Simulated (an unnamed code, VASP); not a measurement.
## CdF2: VASP beside the unnamed code

Aim: how closely do two programs agree when they are given the same cell, functional and k mesh? The cell is taken from a series of runs on this material, whose earlier steps may have relaxed, scaled, displaced or heated it; both programs get it as it stands.

Method: plane waves, with VASP 6.6.1 beside it; PBE, in the unnamed code.

## Step 1: The starting structure

The cell holds 3 atoms: 1 Cd and 2 F. Its edges and angles: a = 3.554 Å, b = 3.688 Å, c = 27.600 Å, α = 90.0°, β = 90.0°, γ = 118.8°. Vacuum lies along c.

## Step 2: VASP: zone-centre phonons, PBE, pair 1

Second derivatives magnify differences that forces hide, and they need a tight electronic threshold.

Lines of VASP's logs that name or quote its potential files are left out.

Contents of INCAR:

```
SYSTEM = CdF2
PREC = Accurate
ENCUT = 600
EDIFF = 1E-08
NELM = 120
ISMEAR = 0
SIGMA = 0.01
LREAL = .FALSE.
ALGO = Normal
GGA = PE
NBANDS = 19
LORBIT = 11
LWAVE = .FALSE.
LCHARG = .FALSE.
ISIF = 2
LDIPOL = .TRUE.
IDIPOL = 3
DIPOL = 0.5 0.5 0.362
LVHAR = .TRUE.
IBRION = 8
LASPH = .TRUE.
GGA_COMPAT = .FALSE.
EFERMI = MIDGAP
NELMDL = -8
KPAR = 2
```

Contents of POSCAR:

```
CdF2
1.0
    3.5537328323      0.0000000000      0.0000000000
   -1.7768664162      3.2315040566      0.0000000000
    0.0000000000      0.0000000000     27.6000000000
Cd F
1 2
Direct
    0.0000000000      0.0000000000      0.3623188406
    0.3339190031      0.6678380061      0.3964019274
    0.6660809969      0.3321619939      0.3282357538
```

Contents of KPOINTS:

```
Automatic mesh
0
Gamma
9 9 1
0 0 0
```

PAW data sets: Cd and F (PBE family, release 64).

Run with:

```console
$ mpirun -np 2 vasp_std
```

Numbers of over 12 decimals in the logs are rounded to 6 here.

Output:

```text
[banner, memory and clock lines left out]
running    2 mpi-ranks, on    1 nodes
 distrk:  each k-point on    1 cores,    2 groups
 distr:  one band on    1 cores,    1 groups

 POSCAR found type information on POSCAR CdF
 POSCAR found :  2 types and       3 ions
 LDA part: xc-table for (Slater+PW92), standard interpolation
 POSCAR, INCAR and KPOINTS ok, starting setup
 FFT: planning ... GRIDC
 FFT: planning ... GRID_SOFT
 FFT: planning ... GRID
 WAVECAR not read
 entering main loop
       N       E                     dE             d eps       ncg     rms          rms(c)
DAV:   1     0.251194094713E+03    0.25119E+03   -0.10461E+04  1022   0.111E+03
DAV:   2     0.203336873913E+02   -0.23086E+03   -0.22221E+03  1364   0.265E+02
DAV:   3    -0.121636251500E+02   -0.32497E+02   -0.32428E+02  1087   0.113E+02
DAV:   4    -0.126443351682E+02   -0.48071E+00   -0.48048E+00  1110   0.162E+01
DAV:   5    -0.126480104681E+02   -0.36753E-02   -0.36752E-02  1102   0.128E+00
DAV:   6    -0.126480574424E+02   -0.46974E-04   -0.46974E-04  1130   0.138E-01
DAV:   7    -0.126480583045E+02   -0.86215E-06   -0.86208E-06  1123   0.154E-02
DAV:   8    -0.126480583234E+02   -0.18927E-07   -0.18983E-07  1152   0.209E-03    0.999E+00
DAV:   9    -0.106596742882E+02    0.19884E+01   -0.77451E+00  1360   0.448E+01    0.710E+00
DAV:  10    -0.106921626252E+02   -0.32488E-01   -0.94635E-01  1001   0.922E+00    0.455E+00
DAV:  11    -0.106707328460E+02    0.21430E-01   -0.31098E-01  1142   0.463E+00    0.113E+00
DAV:  12    -0.106516154303E+02    0.19117E-01   -0.85066E-02  1051   0.282E+00    0.171E-01
DAV:  13    -0.106524621367E+02   -0.84671E-03   -0.58256E-03  1037   0.861E-01    0.173E-01
DAV:  14    -0.106526246128E+02   -0.16248E-03   -0.57778E-04  1135   0.236E-01    0.682E-02
[...]
DAV:  21    -0.106530046814E+02   -0.29951E-05   -0.28203E-07  1111   0.252E-03    0.249E-04
DAV:  22    -0.106530051181E+02   -0.43668E-06   -0.29417E-08   945   0.901E-04    0.451E-04
DAV:  23    -0.106530054197E+02   -0.30154E-06   -0.35341E-08   934   0.773E-04    0.165E-04
DAV:  24    -0.106530055082E+02   -0.88541E-07   -0.90137E-09   949   0.656E-04    0.176E-04
DAV:  25    -0.106530057152E+02   -0.20697E-06   -0.63692E-09   861   0.571E-04    0.713E-05
DAV:  26    -0.106530057643E+02   -0.49106E-07   -0.30664E-10   933   0.146E-04    0.707E-05
DAV:  27    -0.106530058239E+02   -0.59599E-07   -0.52853E-10   852   0.174E-04    0.290E-05
DAV:  28    -0.106530058320E+02   -0.81673E-08    0.13435E-10   960   0.498E-05
   1 F= -.10653006E+02 E0= -.10653006E+02  d E =0.000000E+00
 Linear response reoptimize wavefunctions to high precision
DAV:   1    -0.106530058465E+02   -0.14423E-07    0.12486E-10   822   0.388E-05
DAV:   2    -0.106530058464E+02    0.43656E-10    0.16344E-10   960   0.672E-06
 Linear response DOF=           6
 Linear response progress:
  Degree of freedom:   1/  6
       N       E                     dE             d eps       ncg     rms          rms(c)
RMM:   1    -0.435690538303E+00   -0.43569E+00   -0.23256E-01  1693   0.317E+00
RMM:   2    -0.433227588201E+00    0.24630E-02   -0.74104E-03  1508   0.540E-01    0.137E-01
RMM:   3    -0.432320752105E+00    0.90684E-03   -0.37435E-04  1482   0.119E-01    0.670E-02
RMM:   4    -0.431630812100E+00    0.68994E-03   -0.13402E-04  1603   0.783E-02    0.177E-02
RMM:   5    -0.431433329051E+00    0.19748E-03   -0.77643E-06  1628   0.224E-02    0.490E-03
RMM:   6    -0.431435487260E+00   -0.21582E-05   -0.69267E-07  1669   0.567E-03    0.824E-04
RMM:   7    -0.431436400848E+00   -0.91359E-06   -0.38770E-08  1705   0.138E-03    0.277E-04
RMM:   8    -0.431435115945E+00    0.12849E-05   -0.26120E-09  1721   0.317E-04    0.497E-05
RMM:   9    -0.431434362504E+00    0.75344E-06   -0.60470E-10  1637   0.145E-04    0.148E-05
RMM:  10    -0.431434395009E+00   -0.32505E-07   -0.78473E-11  1692   0.344E-05    0.479E-06
RMM:  11    -0.431434397819E+00   -0.28102E-08   -0.98332E-11  1707   0.206E-05    0.115E-06
 first order change of Fermi-energy  -0.95895E-04
 force on displaced ion       1 direction 1 :  -7.427   0.000   0.000
 Linear response progress:
  Degree of freedom:   2/  6
       N       E                     dE             d eps       ncg     rms          rms(c)
RMM:   1    -0.436367900656E+00   -0.43637E+00   -0.23492E-01  1704   0.316E+00
RMM:   2    -0.434191421516E+00    0.21765E-02   -0.68285E-03  1511   0.528E-01    0.132E-01
RMM:   3    -0.433260563143E+00    0.93086E-03   -0.34813E-04  1525   0.116E-01    0.650E-02
RMM:   4    -0.432534194243E+00    0.72637E-03   -0.12510E-04  1666   0.769E-02    0.176E-02
RMM:   5    -0.432324088810E+00    0.21011E-03   -0.77728E-06  1662   0.225E-02    0.489E-03
RMM:   6    -0.432324543693E+00   -0.45488E-06   -0.63737E-07  1707   0.556E-03    0.858E-04
RMM:   7    -0.432326615723E+00   -0.20720E-05   -0.40700E-08  1682   0.148E-03    0.657E-04
RMM:   8    -0.432325659847E+00    0.95588E-06   -0.13686E-08  1761   0.747E-04    0.103E-04
RMM:   9    -0.432324700320E+00    0.95953E-06   -0.12067E-09  1760   0.173E-04    0.306E-05
RMM:  10    -0.432324502814E+00    0.19751E-06   -0.50587E-10  1781   0.101E-04    0.149E-05
RMM:  11    -0.432324551265E+00   -0.48451E-07   -0.12430E-09  1800   0.118E-04    0.106E-05
RMM:  12    -0.432324633692E+00   -0.82428E-07    0.38773E-10  1800   0.449E-05    0.474E-06
[...]
RMM:  15    -0.447062531316E+00    0.41832E-05   -0.59927E-08  1847   0.396E-04    0.211E-05
RMM:  16    -0.447061776069E+00    0.75525E-06   -0.94707E-08  1825   0.151E-04    0.113E-05
RMM:  17    -0.447061192726E+00    0.58334E-06   -0.73821E-09  1857   0.142E-04    0.603E-06
RMM:  18    -0.447061075913E+00    0.11681E-06   -0.19449E-08  1812   0.588E-05    0.289E-06
RMM:  19    -0.447061094319E+00   -0.18406E-07   -0.84648E-09  1790   0.327E-05    0.123E-06
RMM:  20    -0.447061115435E+00   -0.21116E-07   -0.17429E-08  1737   0.298E-05    0.794E-07
RMM:  21    -0.447061135862E+00   -0.20427E-07   -0.28589E-08  1690   0.225E-05    0.550E-07
RMM:  22    -0.447061189386E+00   -0.53524E-07   -0.62154E-08  1692   0.236E-05    0.509E-07
RMM:  23    -0.447061203665E+00   -0.14279E-07   -0.49706E-08  1649   0.218E-05    0.147E-07
RMM:  24    -0.447061209964E+00   -0.62999E-08    0.74919E-10  1590   0.215E-05    0.131E-07
 first order change of Fermi-energy   0.11434E+00
 force on displaced ion       1 direction 3 :  -0.000   0.993  -1.885
 Linear response progress:
  Degree of freedom:   4/  6
       N       E                     dE             d eps       ncg     rms          rms(c)
RMM:   1    -0.529928641738E+00   -0.52993E+00    0.71140E-01  3220   0.472E+00
RMM:   2    -0.527902736119E+00    0.20259E-02   -0.78680E-03  2416   0.665E-01    0.146E-01
RMM:   3    -0.529047206512E+00   -0.11445E-02   -0.42458E-04  2201   0.142E-01    0.833E-02
RMM:   4    -0.530435660570E+00   -0.13885E-02   -0.20885E-04  2378   0.984E-02    0.119E-02
RMM:   5    -0.530429100301E+00    0.65603E-05   -0.99581E-06  2626   0.167E-02    0.440E-03
RMM:   6    -0.530372987220E+00    0.56113E-04   -0.72155E-07  2572   0.605E-03    0.698E-04
RMM:   7    -0.530386211609E+00   -0.13224E-04   -0.61987E-08  2745   0.153E-03    0.370E-04
RMM:   8    -0.530388873873E+00   -0.26623E-05   -0.14161E-08  2728   0.746E-04    0.522E-05
RMM:   9    -0.530388783472E+00    0.90401E-07   -0.22166E-09  2825   0.935E-05    0.249E-05
RMM:  10    -0.530388842811E+00   -0.59339E-07   -0.40061E-09  2748   0.633E-05    0.262E-06
RMM:  11    -0.530388829554E+00    0.13257E-07   -0.42295E-09  2845   0.344E-05    0.157E-06
RMM:  12    -0.530388838183E+00   -0.86291E-08    0.25871E-09  2693   0.331E-05    0.499E-07
 first order change of Fermi-energy   0.35028E-03
 force on displaced ion       2 direction 1 :  -3.883  -0.031   0.007
 Linear response progress:
  Degree of freedom:   5/  6
       N       E                     dE             d eps       ncg     rms          rms(c)
RMM:   1    -0.531592402071E+00   -0.53159E+00    0.69940E-01  1967   0.472E+00
RMM:   2    -0.528878061929E+00    0.27143E-02   -0.77892E-03  1476   0.669E-01    0.138E-01
RMM:   3    -0.530009806710E+00   -0.11317E-02   -0.42707E-04  1348   0.143E-01    0.788E-02
RMM:   4    -0.531381993703E+00   -0.13722E-02   -0.21143E-04  1494   0.987E-02    0.120E-02
RMM:   5    -0.531385289563E+00   -0.32959E-05   -0.96078E-06  1674   0.169E-02    0.497E-03
RMM:   6    -0.531331847351E+00    0.53442E-04   -0.81328E-07  1651   0.638E-03    0.815E-04
RMM:   7    -0.531335388240E+00   -0.35409E-05   -0.34324E-08  1714   0.134E-03    0.380E-04
RMM:   8    -0.531337993345E+00   -0.26051E-05   -0.37589E-09  1648   0.603E-04    0.137E-04
RMM:   9    -0.531338702115E+00   -0.70877E-06   -0.12086E-09  1734   0.297E-04    0.380E-05
RMM:  10    -0.531338918389E+00   -0.21627E-06   -0.90159E-10  1782   0.708E-05    0.183E-05
RMM:  11    -0.531338956335E+00   -0.37946E-07   -0.52543E-10  1794   0.757E-05    0.793E-06
RMM:  12    -0.531338874908E+00    0.81427E-07   -0.86383E-10  1800   0.479E-05    0.613E-06
RMM:  13    -0.531338862156E+00    0.12752E-07   -0.35421E-10  1814   0.542E-05    0.305E-06
RMM:  14    -0.531338878916E+00   -0.16761E-07    0.39254E-09  1787   0.367E-05    0.174E-06
RMM:  15    -0.531338867353E+00    0.11563E-07    0.25704E-08  1743   0.368E-05    0.133E-06
RMM:  16    -0.531338875128E+00   -0.77746E-08    0.70977E-09  1726   0.341E-05    0.117E-06
 first order change of Fermi-energy   0.46895E+00
 force on displaced ion       2 direction 2 :   0.000  -3.199   0.510
 Linear response progress:
  Degree of freedom:   6/  6
       N       E                     dE             d eps       ncg     rms          rms(c)
RMM:   1    -0.567418599612E+00   -0.56742E+00    0.49540E-01  2076   0.461E+00
RMM:   2    -0.549147926075E+00    0.18271E-01   -0.99977E-03  1716   0.722E-01    0.165E-01
RMM:   3    -0.549847926697E+00   -0.70000E-03   -0.10867E-03  1654   0.188E-01    0.866E-02
RMM:   4    -0.550315715557E+00   -0.46779E-03   -0.15926E-04  1712   0.812E-02    0.389E-02
RMM:   5    -0.550750996323E+00   -0.43528E-03   -0.53492E-05  1701   0.428E-02    0.895E-03
RMM:   6    -0.550794652735E+00   -0.43656E-04   -0.46579E-06  1681   0.125E-02    0.374E-03
RMM:   7    -0.550797074907E+00   -0.24222E-05   -0.44657E-07  1729   0.476E-03    0.164E-03
RMM:   8    -0.550788509343E+00    0.85656E-05   -0.44957E-07  1789   0.337E-03    0.902E-04
RMM:   9    -0.550807121408E+00   -0.18612E-04   -0.16959E-06  1818   0.496E-03    0.620E-04
RMM:  10    -0.550807158929E+00   -0.37521E-07   -0.15369E-08  1813   0.150E-03    0.290E-04
RMM:  11    -0.550806480552E+00    0.67838E-06   -0.24447E-07  1869   0.161E-03    0.149E-04
RMM:  12    -0.550804377179E+00    0.21034E-05    0.37469E-08  1843   0.546E-04    0.123E-04
RMM:  13    -0.550801077107E+00    0.33001E-05    0.49888E-09  1871   0.612E-04    0.454E-05
RMM:  14    -0.550799715095E+00    0.13620E-05    0.82847E-08  1851   0.180E-04    0.307E-05
RMM:  15    -0.550798083455E+00    0.16316E-05    0.16537E-07  1871   0.246E-04    0.149E-05
RMM:  16    -0.550797618907E+00    0.46455E-06    0.13481E-07  1848   0.109E-04    0.913E-06
RMM:  17    -0.550797106430E+00    0.51248E-06    0.10229E-07  1871   0.124E-04    0.478E-06
RMM:  18    -0.550797100990E+00    0.54404E-08    0.11518E-07  1850   0.577E-05    0.348E-06
RMM:  19    -0.550797134228E+00   -0.33238E-07    0.70241E-08  1835   0.503E-05    0.137E-06
RMM:  20    -0.550797198106E+00   -0.63877E-07    0.10091E-07  1747   0.372E-05    0.114E-06
RMM:  21    -0.550797227095E+00   -0.28989E-07    0.47123E-08  1733   0.330E-05    0.619E-07
RMM:  22    -0.550797261781E+00   -0.34686E-07    0.60582E-08  1756   0.327E-05    0.596E-07
RMM:  23    -0.550797268789E+00   -0.70078E-08    0.48017E-08  1728   0.318E-05    0.306E-07
 first order change of Fermi-energy  -0.19505E+01
 force on displaced ion       2 direction 3 :  -0.000   0.579  -6.892
 Linear response finished
```

From OUTCAR (step 2):

```text
ion  position               nearest neighbor table
   1  0.000  0.000  0.362-   3 2.28   2 2.28   3 2.28   2 2.28   3 2.35   2 2.35
   2  0.334  0.668  0.396-   1 2.28   1 2.28   1 2.35
   3  0.666  0.332  0.328-   1 2.28   1 2.28   1 2.35

  LATTYP: Found a base centered orthorhombic cell.
 ALAT       =     3.5537328323
 B/A-ratio  =     1.8186533480
 C/A-ratio  =     7.7664814161

 Subroutine GETGRP returns: Found  4 space group operations
 (whereof  2 operations were pure point group operations)

The static configuration has the point symmetry C_1h.
 The point group associated with its full space group is C_2h.

 Found     25 irreducible k-points:

   k-points           NKPTS =     25   k-points in BZ     NKDIM =     25   number of bands    NBANDS=     19

   dimension x,y,z NGX =    28 NGY =   30 NGZ =  224
   dimension x,y,z NGXF=    56 NGYF=   60 NGZF=  448

   ENCUT  =  600.0 eV  44.10 Ry    6.64 a.u.   7.10  7.37 55.12*2*pi/ulx,y,z

   NELECT =      26.0000    total number of electrons

 k-points in reciprocal lattice and weights: Automatic mesh
   0.00000000  0.00000000  0.00000000       0.012
   0.11111111  0.00000000  0.00000000       0.049
   0.22222222  0.00000000  0.00000000       0.049
   0.33333333  0.00000000  0.00000000       0.049
   0.44444444  0.00000000  0.00000000       0.049
   0.00000000  0.11111111  0.00000000       0.025
   0.11111111  0.11111111  0.00000000       0.049
   0.22222222  0.11111111  0.00000000       0.049
   0.33333333  0.11111111  0.00000000       0.049
[...]
0.00000000  0.44444444  0.00000000       0.025
   0.11111111  0.44444444  0.00000000       0.025

 dipolmoment           0.000000      0.000000      0.000000 electrons x Angstroem

 average (electrostatic) potential at core
       1 -45.6303       2 -83.9995       3 -83.9996

  Total       -0.3287701     -1.2403055     -0.0177515      0.0000000     -0.0360631      0.0000000
  in kB       -1.6618977     -6.2696124     -0.0897319      0.0000000     -0.1822950      0.0000000
  external PRESSURE =      -2.6737473 kB  Pullay stress =       0.0000000 kB

  energy-cutoff  :      600.00
  volume of cell :      316.96
      direct lattice vectors                 reciprocal lattice vectors
     3.553732832  0.000000000  0.000000000     0.281394254  0.154726713  0.000000000
    -1.776866416  3.231504057  0.000000000     0.000000000  0.309453426  0.000000000
     0.000000000  0.000000000 27.600000000     0.000000000  0.000000000  0.036231884

 POSITION                                       TOTAL-FORCE (eV/Angst)
 -----------------------------------------------------------------------------------
      0.00000      0.00000     10.00000         0.000000      0.000000      0.000000
      0.00000      2.15812     10.94069         0.000000     -0.020256      0.053229
      1.77687      1.07338      9.05931        -0.000000      0.020256     -0.053229
 -----------------------------------------------------------------------------------
    total drift:                               -0.000024      0.000004      0.000057

 Eigenvectors and eigenvalues of the dynamical matrix
 ----------------------------------------------------

   1 f  =   10.981145 THz    68.996567 2PiTHz  366.291561 cm-1    45.414345 meV
             X         Y         Z           dx          dy          dz
      0.000000  0.000000 10.000000    -0.000000    0.077450   -0.289911
      0.000000  2.158121 10.940693     0.000000   -0.094862    0.667816
      1.776866  1.073383  9.059307     0.000000   -0.094862    0.667816

   2 f  =    8.380525 THz    52.656392 2PiTHz  279.544229 cm-1    34.659052 meV
             X         Y         Z           dx          dy          dz
      0.000000  0.000000 10.000000     0.000000    0.000000   -0.000000
      0.000000  2.158121 10.940693    -0.000000    0.144986   -0.692083
      1.776866  1.073383  9.059307     0.000000   -0.144986    0.692083

   3 f  =    7.990603 THz    50.206437 2PiTHz  266.537813 cm-1    33.046462 meV
             X         Y         Z           dx          dy          dz
      0.000000  0.000000 10.000000    -0.502892    0.000000    0.000000
      0.000000  2.158121 10.940693     0.611187   -0.000000   -0.000000
      1.776866  1.073383  9.059307     0.611187   -0.000000   -0.000000

   4 f  =    7.225807 THz    45.401087 2PiTHz  241.026990 cm-1    29.883525 meV
             X         Y         Z           dx          dy          dz
      0.000000  0.000000 10.000000     0.000000   -0.000000   -0.000000
      0.000000  2.158121 10.940693     0.707107   -0.000000   -0.000000
      1.776866  1.073383  9.059307    -0.707107    0.000000    0.000000

   5 f  =    6.775645 THz    42.572635 2PiTHz  226.011197 cm-1    28.021805 meV
             X         Y         Z           dx          dy          dz
      0.000000  0.000000 10.000000     0.000000   -0.000000   -0.000000
      0.000000  2.158121 10.940693     0.000000    0.692083    0.144986
      1.776866  1.073383  9.059307    -0.000000   -0.692083   -0.144986

   6 f  =    6.737406 THz    42.332371 2PiTHz  224.735675 cm-1    27.863660 meV
             X         Y         Z           dx          dy          dz
      0.000000  0.000000 10.000000     0.000000    0.493662    0.016045
      0.000000  2.158121 10.940693    -0.000000   -0.604723   -0.111043
      1.776866  1.073383  9.059307    -0.000000   -0.604723   -0.111043

   7 f/i=    0.002565 THz     0.016115 2PiTHz    0.085553 cm-1     0.010607 meV
             X         Y         Z           dx          dy          dz
      0.000000  0.000000 10.000000     0.864349    0.000000   -0.000000
      0.000000  2.158121 10.940693     0.355598    0.000000   -0.000000
      1.776866  1.073383  9.059307     0.355598    0.000000   -0.000000

   8 f/i=    0.021224 THz     0.133354 2PiTHz    0.707955 cm-1     0.087775 meV
             X         Y         Z           dx          dy          dz
      0.000000  0.000000 10.000000     0.000000   -0.866072   -0.000464
      0.000000  2.158121 10.940693     0.000000   -0.353496   -0.000093
      1.776866  1.073383  9.059307     0.000000   -0.353496   -0.000093

   9 f/i=    2.570048 THz    16.148087 2PiTHz   85.727571 cm-1    10.628859 meV
             X         Y         Z           dx          dy          dz
      0.000000  0.000000 10.000000     0.000000   -0.014768   -0.956919
      0.000000  2.158121 10.940693    -0.000000    0.018771   -0.204185
      1.776866  1.073383  9.059307    -0.000000    0.018771   -0.204185

 ELASTIC MODULI CONTR FROM IONIC RELAXATION (kBar)
 Direction    XX          YY          ZZ          XY          YZ          ZX
 --------------------------------------------------------------------------------
 XX        -106.1624    -96.4470    -81.5197      0.0000     13.4640     -0.0000
 YY         -96.4470    -87.6648    -73.8061      0.0000     13.4543     -0.0000
 ZZ         -81.5197    -73.8061    -64.0523      0.0000      3.3166     -0.0000
 XY           0.0000      0.0000      0.0000     -1.7316     -0.0000      7.5178
 YZ          13.4640     13.4543      3.3166     -0.0000    -35.5933      0.0000
 ZX          -0.0000     -0.0000     -0.0000      7.5178      0.0000    -32.6392
 --------------------------------------------------------------------------------

 vacuum level on the upper side and lower side of the slab         0.895         0.895
```

The gap is read on the k-mesh alone, so it is an upper bound where the band edges lie off the mesh. Energies printed during the response cycles are not total energies of the cell.

## Going back: the dipole correction in a response run

The input of VASP's phonon run in step 2 combines linear response (IBRION = 8) with the dipole correction (LDIPOL). VASP doesn't warn of that, but in this version the combination can spoil the modes that move atoms along the normal. The modes show it: a free slab can be moved in any direction at no cost, so three of them must be zero, yet only two lie within 10 cm⁻¹ of zero.

The rerun leaves the dipole correction out. Changes to INCAR:

```diff
-LDIPOL = .TRUE.
-IDIPOL = 3
-DIPOL = 0.5 0.5 0.362
-LVHAR = .TRUE.
-KPAR = 2
+KPAR = 8
```

KPAR shares the k points among the ranks. The runs side by side:

| run | LDIPOL |
| --- | --- |
| first run | on |
| rerun | off |
| finite displacements | on |

The modes in cm⁻¹, with imaginary ones negative and each column sorted, so that a row need not be the same vibration throughout:

| no. | first run | rerun | finite displacements |
| --- | --- | --- | --- |
| 1 | -85.7 | -0.7 | -0.4 |
| 2 | -0.7 | -0.5 | -0.2 |
| 3 | -0.1 | -0.1 | -0.1 |
| 4 | 224.7 | 219.2 | 219.9 |
| 5 | 226.0 | 226.0 | 225.3 |
| 6 | 241.0 | 241.0 | 241.0 |
| 7 | 266.5 | 266.5 | 266.6 |
| 8 | 279.5 | 278.8 | 278.0 |
| 9 | 366.3 | 292.0 | 296.5 |

Finite displacements (IBRION = 6) are an independent check, and do work with the dipole correction. Row by row, the rerun and that check differ by at most 4.6 cm⁻¹. Differences are taken before rounding. The first run was on 2 MPI ranks of Intel Xeon Platinum 8259CL at 2.50GHz (Skylake/Cascade Lake), shared host. The new runs used another build of VASP 6.6.1, on 8 MPI ranks of AMD EPYC (Zen 3) in a virtual machine, shared host.

Row by row, the first run and the rerun differ most at no. 1 (-85.7 against -0.7 cm⁻¹), no. 4 (224.7 against 219.2 cm⁻¹) and no. 9 (366.3 against 292.0 cm⁻¹). The new values replace the first ones. The other numbers above are still those of the first settings.

(Continued in part 2 of 3.)

[Lines on the potential files, build, host, timing and source positions are cut from VASP's logs without a mark.]

[Logs are printed without paths, hosts, clocks, repeated set-up lines and the standing remarks that a program may print on its own settings, such as how far it seeks lower states.]

[Hosts, paths, dates, database ids (printed as entryN), source tags and the programs' standing remarks are cut or masked in the printed files.]

[VASP runs that did not converge can be left out without a line of their own.]
